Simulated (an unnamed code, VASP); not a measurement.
**Si2Sn3: VASP beside the unnamed code**

```xyz
5
Lattice="3.0433 0.0000 0.0000 -1.5216 2.6355 0.0000 0.0000 0.0000 14.2890" Properties=species:S:1:pos:R:3 pbc="T T T"
Si    0.0000    0.0000    8.5734
Si    0.0000    0.0000    5.7156
Sn    0.0000    0.0000   11.4312
Sn    0.0000    0.0000    0.0000
Sn    0.0000    0.0000    2.8578
```

Alike in both runs: task relaxation of cell and atoms; functional PBE; k mesh 6 × 6 × 2; occupations gaussian, width 0.1 eV; no spin polarisation.

```csv
,VASP,unnamed code
version,VASP 6.6.1,unnamed code
potentials or method,"VASP PAW PBE potentials, release 64 (Si, Sn_d), cutoff 600 eV","scalar-relativistic, plane waves, PAW"
valence electrons in the cell,50,50
```

|  | VASP | unnamed code | unnamed code less VASP |
| --- | --- | --- | --- |
| gap on the k mesh at the Fermi level, each at its own relaxed structure (eV) | none | none | - |
| relaxed volume (Å³/atom) | 24.03 | 24.10 | +0.075 |
| relaxed cell length with the largest relative difference (Å) | 14.541 | 14.164 | -0.3765 |

A gap of «none» marks a metal or a gap that the smearing closes.

The k mesh is coarse, so the values compare programs but aren't converged. Noted on VASP's run: too few bands were computed for a metal, which may touch its energy and stress.

Time and hardware:

|  | VASP | unnamed code |
| --- | --- | --- |
| wall time | not given | 132 s |
| run on | 1 core | 1 thread |
| processor | AMD EPYC 7R13 (Zen 3) | Intel Xeon at 2.5 GHz (Skylake/Cascade Lake) |
| launch command | `mpirun -np 1 vasp_std > vasp.out` | `dft run input.yaml --threads 1 --pin off --max-ram 2560MiB --backend cpu --events-out ev --progress --plain --runs-dir out` |

Each time is that of a single run on a shared host, so it is rough. The unnamed code's time covers its whole relaxation, of 13 steps. The unnamed code was a development build.

Checking the settings:

There is a warning in the output of the VASP run above:

```
Your highest band is occupied at some k-points! Unless you are
performing a calculation for an insulator or semiconductor, without
unoccupied bands, you have included TOO FEW BANDS!! Please increase
the parameter NBANDS in file INCAR to ensure that the highest band
is unoccupied at all k-points. It is always recommended to include
a few unoccupied bands to accelerate the convergence of
molecular-dynamics runs (even for insulators or semiconductors),
since the presence of unoccupied bands improves wavefunction
prediction and helps to suppress 'band-crossings'.
```

With 30 bands the highest one wasn't always empty. A run without an empty band can't tell whether further states should be occupied, and if they should, its results are off.

The run was repeated with this line in the INCAR, and nothing else changed:

```
NBANDS = 42
```

The warning no longer appears.

|  | first run | second run |
| --- | --- | --- |
| relaxed volume per atom (Å³) | 24.03 | 24.04 |
| relaxed length of the third cell vector (Å) | 14.541 | 14.605 |

Here the values hardly move, which could only be known by checking.

Both runs used VASP 6.6.1, the later one in a build with local bug fixes.
